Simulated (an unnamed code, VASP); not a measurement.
# Te2Mo: VASP beside the unnamed code

Aim: how closely do two programs agree when they are given the same cell, functional and k mesh? The cell is taken from a series of runs on this material, whose earlier steps may have relaxed, scaled, displaced or heated it; both programs get it as it stands.

Program: the unnamed code. Level of theory: plane waves, with VASP 6.6.1 beside it; PBEsol. Results are calculated unless marked as measured.

## Step 1: Starting point

The cell holds 3 atoms: 1 Mo and 2 Te. Cell: a = 3.601 Å, b = 3.601 Å, c = 30.424 Å, α = 90.0°, β = 90.0°, γ = 120.0°. Vacuum lies along c.

Coordinates:

```xyz
3
Lattice="3.6011 0.0000 0.0000 -1.8005 3.1186 0.0000 0.0000 0.0000 30.4240" Properties=species:S:1:pos:R:3
Mo    0.0000    0.0000   10.0000
Te    0.0000    2.0791   11.7832
Te    1.8005    1.0395    8.2168
```

## Step 2: VASP: zone-centre phonons, PBEsol

Second derivatives magnify differences that forces hide, and they need a tight electronic threshold.

Lines of VASP's logs that name or quote its potential files are left out.

The input, INCAR:

```
SYSTEM = Te2Mo
PREC = Accurate
ENCUT = 500
EDIFF = 1E-08
NELM = 120
ISMEAR = 1
SIGMA = 0.2
LREAL = .FALSE.
ALGO = Normal
GGA = PS
NBANDS = 19
LASPH = .TRUE.
LORBIT = 11
LWAVE = .FALSE.
LCHARG = .FALSE.
ISIF = 2
LDIPOL = .TRUE.
IDIPOL = 3
DIPOL = 0.5 0.5 0.329
LVHAR = .TRUE.
IBRION = 8
GGA_COMPAT = .FALSE.
NELMDL = -8
KPAR = 2
```

The input, POSCAR:

```
Te2Mo
1.0
    3.6010829684      0.0000000000      0.0000000000
   -1.8005414842      3.1186293318      0.0000000000
    0.0000000000      0.0000000000     30.4240000000
Mo Te
1 2
Direct
    0.0000000000      0.0000000000      0.3286878780
    0.3333333333      0.6666666667      0.3873003827
    0.6666666667      0.3333333333      0.2700753733
```

The input, KPOINTS:

```
Automatic mesh
0
Gamma
15 15 1
0 0 0
```

PAW data sets: Mo_sv and Te (PBE family, release 64).

Command:

```console
$ mpirun -np 2 vasp_std
```

Numbers of over 12 decimals in the logs are rounded to 6 here.

The program printed:

```text
[banner, memory and clock lines left out]
running    2 mpi-ranks, on    1 nodes
 distrk:  each k-point on    1 cores,    2 groups
 distr:  one band on    1 cores,    1 groups

 POSCAR found type information on POSCAR MoTe
 POSCAR found :  2 types and       3 ions
|                                                                             |
|               ----> ADVICE to this user running VASP <----                  |
|                                                                             |
|     You enforced a specific xc type in the INCAR file but a different       |
|     [... a line on the potential file left out ...]
|     I HOPE YOU KNOW WHAT YOU ARE DOING!                                     |
|                                                                             |

 LDA part: xc-table for (Slater+PW92), standard interpolation
 POSCAR, INCAR and KPOINTS ok, starting setup
 FFT: planning ... GRIDC
 FFT: planning ... GRID_SOFT
 FFT: planning ... GRID
 WAVECAR not read
 entering main loop
       N       E                     dE             d eps       ncg     rms          rms(c)
DAV:   1     0.127368631920E+03    0.12737E+03   -0.11738E+04  1458   0.952E+02
DAV:   2    -0.875496556443E+01   -0.13612E+03   -0.13370E+03  1479   0.188E+02
DAV:   3    -0.195304495891E+02   -0.10775E+02   -0.10687E+02  1440   0.463E+01
DAV:   4    -0.197654303851E+02   -0.23498E+00   -0.23418E+00  1548   0.707E+00
DAV:   5    -0.197679330725E+02   -0.25027E-02   -0.25020E-02  1390   0.819E-01
DAV:   6    -0.197679998341E+02   -0.66762E-04   -0.66761E-04  1560   0.109E-01
DAV:   7    -0.197680006448E+02   -0.81062E-06   -0.81038E-06  1389   0.124E-02
DAV:   8    -0.197680006696E+02   -0.24834E-07   -0.24490E-07  1579   0.163E-03    0.148E+01
DAV:   9    -0.193550145297E+02    0.41299E+00   -0.65376E+00  1040   0.136E+01    0.642E+00
DAV:  10    -0.193560168189E+02   -0.10023E-02   -0.72760E+00  1093   0.122E+01    0.495E+00
DAV:  11    -0.189850024578E+02    0.37101E+00   -0.17986E+00  1056   0.653E+00    0.134E+00
DAV:  12    -0.189875759817E+02   -0.25735E-02   -0.15391E-01  1296   0.201E+00    0.825E-01
DAV:  13    -0.189803633327E+02    0.72126E-02   -0.39741E-02  1143   0.110E+00    0.197E-01
DAV:  14    -0.189803319767E+02    0.31356E-04   -0.11317E-03  1247   0.199E-01    0.839E-02
[...]
DAV:  24    -0.189809404654E+02   -0.33869E-05   -0.12004E-07  1129   0.107E-03    0.506E-04
DAV:  25    -0.189809424687E+02   -0.20033E-05   -0.26429E-08   982   0.685E-04    0.541E-04
DAV:  26    -0.189809438296E+02   -0.13610E-05   -0.16187E-08  1042   0.326E-04    0.261E-04
DAV:  27    -0.189809440599E+02   -0.23027E-06    0.20728E-09   913   0.100E-04    0.198E-04
DAV:  28    -0.189809442820E+02   -0.22209E-06   -0.39966E-10   893   0.251E-04    0.876E-05
DAV:  29    -0.189809443013E+02   -0.19320E-07    0.29611E-09   772   0.492E-05    0.735E-05
DAV:  30    -0.189809443191E+02   -0.17777E-07    0.29921E-09   709   0.350E-05    0.105E-05
DAV:  31    -0.189809443216E+02   -0.25257E-08    0.30636E-09   664   0.183E-05
   1 F= -.18980944E+02 E0= -.18983832E+02  d E =0.866324E-02
 Linear response reoptimize wavefunctions to high precision
DAV:   1    -0.189809443226E+02   -0.96452E-09    0.30841E-09   710   0.853E-06
DAV:   2    -0.189809443226E+02   -0.25466E-10    0.30891E-09   630   0.320E-06
DAV:   3    -0.189809443226E+02   -0.14552E-10    0.30945E-09   618   0.165E-06
 Linear response DOF=           4
 Linear response progress:
  Degree of freedom:   1/  4
       N       E                     dE             d eps       ncg     rms          rms(c)
RMM:   1    -0.786611074037E+00   -0.78661E+00    0.41239E+00  2597   0.211E+01
RMM:   2    -0.585306947077E+00    0.20130E+00   -0.31140E-01  3679   0.377E+00    0.109E-01
RMM:   3    -0.586186834077E+00   -0.87989E-03   -0.57858E-03  4687   0.495E-01    0.571E-02
RMM:   4    -0.585608082549E+00    0.57875E-03   -0.46297E-04  5264   0.132E-01    0.215E-02
RMM:   5    -0.585456600764E+00    0.15148E-03   -0.74233E-05  5485   0.436E-02    0.482E-03
RMM:   6    -0.585487113621E+00   -0.30513E-04   -0.13799E-05  5286   0.152E-02    0.256E-03
RMM:   7    -0.585496441585E+00   -0.93280E-05   -0.31820E-07  5288   0.702E-03    0.112E-03
RMM:   8    -0.585510726592E+00   -0.14285E-04   -0.16908E-06  5096   0.362E-03    0.464E-04
RMM:   9    -0.585512152126E+00   -0.14255E-05   -0.65117E-07  5509   0.165E-03    0.791E-05
RMM:  10    -0.585512640007E+00   -0.48788E-06   -0.11498E-06  5888   0.843E-04    0.877E-05
RMM:  11    -0.585512991552E+00   -0.35155E-06   -0.38101E-07  5723   0.448E-04    0.758E-05
RMM:  12    -0.585514759840E+00   -0.17683E-05   -0.12821E-07  4915   0.356E-04    0.261E-05
RMM:  13    -0.585514439965E+00    0.31988E-06    0.73946E-09  5111   0.166E-04    0.123E-05
RMM:  14    -0.585514414377E+00    0.25588E-07   -0.15713E-07  5703   0.915E-05    0.832E-06
RMM:  15    -0.585514444198E+00   -0.29821E-07    0.37178E-08  5803   0.526E-05    0.336E-06
RMM:  16    -0.585514456316E+00   -0.12119E-07   -0.95002E-08  5610   0.315E-05    0.205E-06
RMM:  17    -0.585514465289E+00   -0.89731E-08   -0.28081E-09  4751   0.195E-05    0.720E-07
 first order change of Fermi-energy   0.77665E-03
 force on displaced ion       1 direction 1 :  -6.625   0.000   0.000
 Linear response progress:
  Degree of freedom:   2/  4
       N       E                     dE             d eps       ncg     rms          rms(c)
RMM:   1    -0.887582766481E+00   -0.88758E+00    0.49424E+00  1222   0.210E+01
RMM:   2    -0.710963249918E+00    0.17662E+00   -0.30703E-01  1695   0.357E+00    0.504E-01
RMM:   3    -0.689111549638E+00    0.21852E-01   -0.97606E-02  1947   0.107E+00    0.275E-01
RMM:   4    -0.682147362919E+00    0.69642E-02   -0.65350E-03  1766   0.349E-01    0.961E-02
RMM:   5    -0.681977897927E+00    0.16946E-03   -0.11641E-03  1942   0.128E-01    0.457E-02
RMM:   6    -0.682069159028E+00   -0.91261E-04   -0.75281E-05  2219   0.375E-02    0.423E-02
RMM:   7    -0.682309760415E+00   -0.24060E-03   -0.66840E-05  1780   0.361E-02    0.178E-02
RMM:   8    -0.682461680199E+00   -0.15192E-03   -0.39181E-05  1818   0.269E-02    0.149E-02
RMM:   9    -0.682447401747E+00    0.14278E-04   -0.24696E-06  2106   0.799E-03    0.761E-03
RMM:  10    -0.682572285056E+00   -0.12488E-03   -0.74666E-06  1800   0.861E-03    0.772E-03
RMM:  11    -0.682624736671E+00   -0.52452E-04   -0.36238E-06  1858   0.529E-03    0.271E-03
RMM:  12    -0.682659569682E+00   -0.34833E-04   -0.26802E-06  1979   0.373E-03    0.131E-03
RMM:  13    -0.682678695473E+00   -0.19126E-04   -0.25879E-06  2071   0.306E-03    0.186E-03
RMM:  14    -0.682675195580E+00    0.34999E-05   -0.77845E-07  1926   0.192E-03    0.591E-04
[...]
RMM:  20    -0.682657821237E+00    0.60163E-06   -0.50870E-08  1965   0.672E-05    0.370E-05
RMM:  21    -0.682657887847E+00   -0.66610E-07   -0.33395E-08  2096   0.214E-05    0.153E-05
RMM:  22    -0.682658037494E+00   -0.14965E-06   -0.10852E-09  1937   0.176E-05    0.141E-05
RMM:  23    -0.682658183274E+00   -0.14578E-06   -0.59763E-09  2069   0.824E-06    0.837E-06
RMM:  24    -0.682658543236E+00   -0.35996E-06   -0.31321E-09  1952   0.914E-06    0.109E-05
RMM:  25    -0.682658656921E+00   -0.11369E-06   -0.12889E-09  1840   0.391E-06    0.499E-06
RMM:  26    -0.682658722266E+00   -0.65345E-07    0.22628E-09  1645   0.294E-06    0.184E-06
RMM:  27    -0.682658731701E+00   -0.94356E-08   -0.30547E-09  1282   0.170E-06    0.445E-07
 first order change of Fermi-energy   0.97396E-01
 force on displaced ion       1 direction 3 :   0.000   0.000 -41.217
 Linear response progress:
  Degree of freedom:   3/  4
       N       E                     dE             d eps       ncg     rms          rms(c)
RMM:   1    -0.415910865969E-01   -0.41591E-01   -0.62965E-03 10644   0.935E-01
RMM:   2    -0.382304164635E-01    0.33607E-02   -0.42512E-03  7302   0.308E-01    0.716E-02
RMM:   3    -0.382971081887E-01   -0.66692E-04   -0.29834E-04  7313   0.800E-02    0.420E-02
RMM:   4    -0.383062351480E-01   -0.91270E-05   -0.26987E-05  7688   0.255E-02    0.263E-02
RMM:   5    -0.383201325447E-01   -0.13897E-04   -0.11579E-05  7113   0.169E-02    0.283E-03
RMM:   6    -0.383135193015E-01    0.66132E-05   -0.59821E-07  7881   0.455E-03    0.885E-04
RMM:   7    -0.383099678565E-01    0.35514E-05    0.72913E-08  7754   0.117E-03    0.614E-04
RMM:   8    -0.383094272124E-01    0.54064E-06    0.32906E-08  7280   0.481E-04    0.449E-04
RMM:   9    -0.383091574930E-01    0.26972E-06    0.57538E-09  7236   0.266E-04    0.881E-05
RMM:  10    -0.383091045260E-01    0.52967E-07    0.16250E-08  8320   0.804E-05    0.446E-05
RMM:  11    -0.383090883602E-01    0.16166E-07   -0.94120E-09  7462   0.233E-05    0.769E-06
RMM:  12    -0.383090768275E-01    0.11533E-07   -0.25051E-09  7781   0.870E-06    0.387E-06
RMM:  13    -0.383090740659E-01    0.27617E-08   -0.25932E-09  7491   0.288E-06    0.170E-06
 first order change of Fermi-energy   0.18156E-03
 force on displaced ion       2 direction 1 :  -4.614  -0.000  -0.001
 Linear response progress:
  Degree of freedom:   4/  4
       N       E                     dE             d eps       ncg     rms          rms(c)
RMM:   1    -0.115355182167E+00   -0.11536E+00   -0.45903E-02  2644   0.158E+00
RMM:   2    -0.831717032718E-01    0.32183E-01   -0.12972E-02  1772   0.548E-01    0.311E-01
RMM:   3    -0.785857671616E-01    0.45859E-02   -0.20651E-02  1762   0.439E-01    0.199E-01
RMM:   4    -0.769185731360E-01    0.16672E-02   -0.12639E-03  1592   0.164E-01    0.957E-02
RMM:   5    -0.769314731581E-01   -0.12900E-04   -0.18852E-04  1632   0.720E-02    0.813E-02
RMM:   6    -0.770015632898E-01   -0.70090E-04   -0.10315E-04  1612   0.553E-02    0.395E-02
RMM:   7    -0.770885618427E-01   -0.86999E-04   -0.22231E-05  1677   0.238E-02    0.132E-02
RMM:   8    -0.771633151730E-01   -0.74753E-04   -0.64170E-06  1809   0.109E-02    0.236E-03
RMM:   9    -0.772016357590E-01   -0.38321E-04   -0.10116E-06  1749   0.325E-03    0.145E-03
RMM:  10    -0.772376702358E-01   -0.36034E-04   -0.83003E-07  1651   0.267E-03    0.743E-04
RMM:  11    -0.772503716033E-01   -0.12701E-04   -0.21755E-07  1687   0.131E-03    0.643E-04
RMM:  12    -0.772726690192E-01   -0.22297E-04   -0.45113E-07  1771   0.160E-03    0.331E-04
RMM:  13    -0.772725888665E-01    0.80153E-07   -0.10850E-07  1809   0.830E-04    0.207E-04
RMM:  14    -0.772735101608E-01   -0.92129E-06   -0.70880E-08  1854   0.709E-04    0.214E-04
[...]
RMM:  19    -0.772695839370E-01    0.27351E-06   -0.17182E-08  1860   0.354E-05    0.139E-05
RMM:  20    -0.772695518974E-01    0.32040E-07    0.19349E-08  1704   0.126E-05    0.445E-06
RMM:  21    -0.772695830551E-01   -0.31158E-07   -0.18541E-10  1616   0.711E-06    0.559E-06
RMM:  22    -0.772696499985E-01   -0.66943E-07    0.10584E-09  1476   0.448E-06    0.162E-06
RMM:  23    -0.772697297463E-01   -0.79748E-07    0.22607E-09  1401   0.289E-06    0.131E-06
RMM:  24    -0.772697777671E-01   -0.48021E-07    0.14948E-09  1356   0.251E-06    0.457E-07
RMM:  25    -0.772697927676E-01   -0.15001E-07    0.83276E-10   992   0.119E-06    0.263E-07
RMM:  26    -0.772697967603E-01   -0.39926E-08    0.36915E-10   853   0.106E-06    0.302E-07
 first order change of Fermi-energy  -0.17430E+00
 force on displaced ion       2 direction 3 :  -0.000  -0.000  -4.458
 Linear response finished
```

From OUTCAR (step 2):

```text
ion  position               nearest neighbor table
   1  0.000  0.000  0.329-   3 2.74   2 2.74   3 2.74   2 2.74   3 2.74   2 2.74
   2  0.333  0.667  0.387-   1 2.74   1 2.74   1 2.74
   3  0.667  0.333  0.270-   1 2.74   1 2.74   1 2.74

  LATTYP: Found a hexagonal cell.
 ALAT       =     3.6010829684
 C/A-ratio  =     8.4485695739

 Subroutine GETGRP returns: Found 12 space group operations
 (whereof  6 operations were pure point group operations)

The static configuration has the point symmetry C_3v.
 The point group associated with its full space group is D_3d.

 Found     27 irreducible k-points:

   k-points           NKPTS =     27   k-points in BZ     NKDIM =     27   number of bands    NBANDS=     19

   dimension x,y,z NGX =    28 NGY =   28 NGZ =  224
   dimension x,y,z NGXF=    56 NGYF=   56 NGZF=  448

   ENCUT  =  500.0 eV  36.75 Ry    6.06 a.u.   6.57  6.57 55.47*2*pi/ulx,y,z

   NELECT =      26.0000    total number of electrons

 k-points in reciprocal lattice and weights: Automatic mesh
   0.00000000  0.00000000  0.00000000       0.004
   0.06666667  0.00000000  0.00000000       0.027
   0.13333333 -0.00000000  0.00000000       0.027
   0.20000000 -0.00000000  0.00000000       0.027
   0.26666667 -0.00000000  0.00000000       0.027
   0.33333333  0.00000000  0.00000000       0.027
   0.40000000  0.00000000  0.00000000       0.027
   0.46666667  0.00000000  0.00000000       0.027
   0.06666667  0.06666667  0.00000000       0.027
[...]
0.33333333  0.26666667  0.00000000       0.053
   0.33333333  0.33333333  0.00000000       0.009

 dipolmoment           0.000000      0.000000      0.000000 electrons x Angstroem

 average (electrostatic) potential at core
       1 -83.4363       2 -96.0631       3 -96.0631

  Total       -2.4584496     -2.4584496      0.0839631     -0.0000000      0.0000000     -0.0000000
  in kB      -11.5281255    -11.5281255      0.3937186     -0.0000000      0.0000000     -0.0000000
  external PRESSURE =      -7.5541775 kB  Pullay stress =       0.0000000 kB

  energy-cutoff  :      500.00
  volume of cell :      341.67
      direct lattice vectors                 reciprocal lattice vectors
     3.601082968  0.000000000  0.000000000     0.277694241  0.160326845  0.000000000
    -1.800541484  3.118629332  0.000000000     0.000000000  0.320653689  0.000000000
     0.000000000  0.000000000 30.424000000     0.000000000  0.000000000  0.032868788

 POSITION                                       TOTAL-FORCE (eV/Angst)
 -----------------------------------------------------------------------------------
      0.00000      0.00000     10.00000        -0.000000      0.000000     -0.000000
     -0.00000      2.07909     11.78323        -0.000000      0.000000      0.026083
      1.80054      1.03954      8.21677         0.000000     -0.000000     -0.026083
 -----------------------------------------------------------------------------------
    total drift:                               -0.000000     -0.000000      0.000064

 Eigenvectors and eigenvalues of the dynamical matrix
 ----------------------------------------------------

   1 f  =   10.578704 THz    66.467955 2PiTHz  352.867569 cm-1    43.749983 meV
             X         Y         Z           dx          dy          dz
      0.000000  0.000000 10.000000     0.000000   -0.000000    0.971609
     -0.000000  2.079086 11.783227     0.000000   -0.000000   -0.167297
      1.800541  1.039543  8.216773    -0.000000    0.000000   -0.167297

   2 f  =    4.818507 THz    30.275570 2PiTHz  160.728082 cm-1    19.927733 meV
             X         Y         Z           dx          dy          dz
      0.000000  0.000000 10.000000    -0.000003   -0.852596   -0.000000
     -0.000000  2.079086 11.783227     0.000002    0.369514    0.000000
      1.800541  1.039543  8.216773     0.000002    0.369514   -0.000000

   3 f  =    4.818507 THz    30.275570 2PiTHz  160.728082 cm-1    19.927733 meV
             X         Y         Z           dx          dy          dz
      0.000000  0.000000 10.000000     0.852596   -0.000003   -0.000000
     -0.000000  2.079086 11.783227    -0.369514    0.000002   -0.000000
      1.800541  1.039543  8.216773    -0.369514    0.000002    0.000000

   4 f  =    4.662614 THz    29.296066 2PiTHz  155.528050 cm-1    19.283012 meV
             X         Y         Z           dx          dy          dz
      0.000000  0.000000 10.000000     0.000000    0.000000   -0.000000
     -0.000000  2.079086 11.783227    -0.000000   -0.000000    0.707107
      1.800541  1.039543  8.216773    -0.000000   -0.000000   -0.707107

   5 f  =    3.366773 THz    21.154057 2PiTHz  112.303450 cm-1    13.923847 meV
             X         Y         Z           dx          dy          dz
      0.000000  0.000000 10.000000    -0.000000   -0.000000    0.000000
     -0.000000  2.079086 11.783227     0.000002    0.707107    0.000000
      1.800541  1.039543  8.216773    -0.000002   -0.707107   -0.000000

   6 f  =    3.366773 THz    21.154057 2PiTHz  112.303450 cm-1    13.923847 meV
             X         Y         Z           dx          dy          dz
      0.000000  0.000000 10.000000     0.000000    0.000000    0.000000
     -0.000000  2.079086 11.783227    -0.707107    0.000002   -0.000000
      1.800541  1.039543  8.216773     0.707107   -0.000002    0.000000

   7 f/i=    0.000776 THz     0.004874 2PiTHz    0.025877 cm-1     0.003208 meV
             X         Y         Z           dx          dy          dz
      0.000000  0.000000 10.000000    -0.408962   -0.325317   -0.000000
     -0.000000  2.079086 11.783227    -0.471808   -0.375309   -0.000000
      1.800541  1.039543  8.216773    -0.471808   -0.375309   -0.000000

   8 f/i=    0.000776 THz     0.004874 2PiTHz    0.025877 cm-1     0.003208 meV
             X         Y         Z           dx          dy          dz
      0.000000  0.000000 10.000000    -0.325317    0.408962    0.000000
     -0.000000  2.079086 11.783227    -0.375309    0.471808   -0.000000
      1.800541  1.039543  8.216773    -0.375309    0.471808   -0.000000

   9 f/i=    3.402265 THz    21.377061 2PiTHz  113.487342 cm-1    14.070631 meV
             X         Y         Z           dx          dy          dz
      0.000000  0.000000 10.000000    -0.000000   -0.000000    0.236594
     -0.000000  2.079086 11.783227    -0.000000   -0.000000    0.687031
      1.800541  1.039543  8.216773    -0.000000   -0.000000    0.687031

 ELASTIC MODULI CONTR FROM IONIC RELAXATION (kBar)
 Direction    XX          YY          ZZ          XY          YZ          ZX
 --------------------------------------------------------------------------------
 XX        -108.7127    -69.9416   -175.6883     -0.0000     60.4159      0.0000
 YY         -69.9416   -108.7127   -175.6883     -0.0000    -60.4159      0.0000
 ZZ        -175.6883   -175.6883   -345.5429     -0.0000     -0.0000      0.0000
 XY          -0.0000     -0.0000     -0.0000    -19.3856      0.0000     51.7861
 YZ          60.4159    -60.4159     -0.0000      0.0000   -188.2886     -0.0000
 ZX           0.0000      0.0000      0.0000     51.7861     -0.0000   -138.3397
 --------------------------------------------------------------------------------

 vacuum level on the upper side and lower side of the slab         2.827         2.827
```

This run has no spin polarisation, so a moment on Mo, if there is one, isn't seen. Energies printed during the response cycles are not total energies of the cell. The PAW data sets were made with PBE, which is usual practice but a small mismatch for other functionals.

## Correction: the dipole correction in a response run

The input of VASP's phonon run in step 2 combines linear response (IBRION = 8) with the dipole correction (LDIPOL). VASP doesn't warn of that, but in this version the combination can spoil the modes that move atoms along the normal. The modes show it: a free slab can be moved in any direction at no cost, so three of them must be zero, yet only two lie within 10 cm⁻¹ of zero.

The rerun leaves the dipole correction out. Changes to INCAR:

```diff
-LDIPOL = .TRUE.
-IDIPOL = 3
-DIPOL = 0.5 0.5 0.329
-LVHAR = .TRUE.
-KPAR = 2
+KPAR = 8
```

KPAR shares the k points among the ranks. Before and after:

| run | LDIPOL |
| --- | --- |
| first run | on |
| rerun | off |
| finite displacements | on |

The modes in cm⁻¹, with imaginary ones negative and each column sorted, so that a row need not be the same vibration throughout:

| no. | first run | rerun | finite displacements |
| --- | --- | --- | --- |
| 1 | -113.5 | 0.0 | 0.0 |
| 2 | 0.0 | 0.0 | 0.0 |
| 3 | 0.0 | 0.0 | 0.0 |
| 4 | 112.3 | 112.3 | 112.3 |
| 5 | 112.3 | 112.3 | 112.3 |
| 6 | 155.5 | 155.5 | 155.4 |
| 7 | 160.7 | 160.7 | 160.8 |
| 8 | 160.7 | 160.7 | 160.8 |
| 9 | 352.9 | 252.9 | 253.0 |

Finite displacements (IBRION = 6) are an independent check, and do work with the dipole correction. Row by row, the rerun and that check differ by at most 0.2 cm⁻¹. Differences are taken before rounding. The first run was on 2 MPI ranks of Intel Xeon 6975P-C (Granite Rapids), shared host. The new runs used another build of VASP 6.6.1, on 8 MPI ranks of AMD EPYC (Zen 4) in a virtual machine, shared host.

Row by row, the first run and the rerun differ most at no. 1 (-113.5 against 0.0 cm⁻¹) and no. 9 (352.9 against 252.9 cm⁻¹). The new values replace the first ones. The other numbers above are still those of the first settings.

(Continued in part 2 of 2.)

[Lines on the potential files, build, host, timing and source positions are cut from VASP's logs without a mark.]

[Logs are printed without paths, hosts, clocks, repeated set-up lines and the standing remarks that a program may print on its own settings, such as how far it seeks lower states.]

[Hosts, paths, dates, database ids (printed as entryN), source tags and the programs' standing remarks are cut or masked in the printed files.]

[VASP runs that did not converge can be left out without a line of their own.]
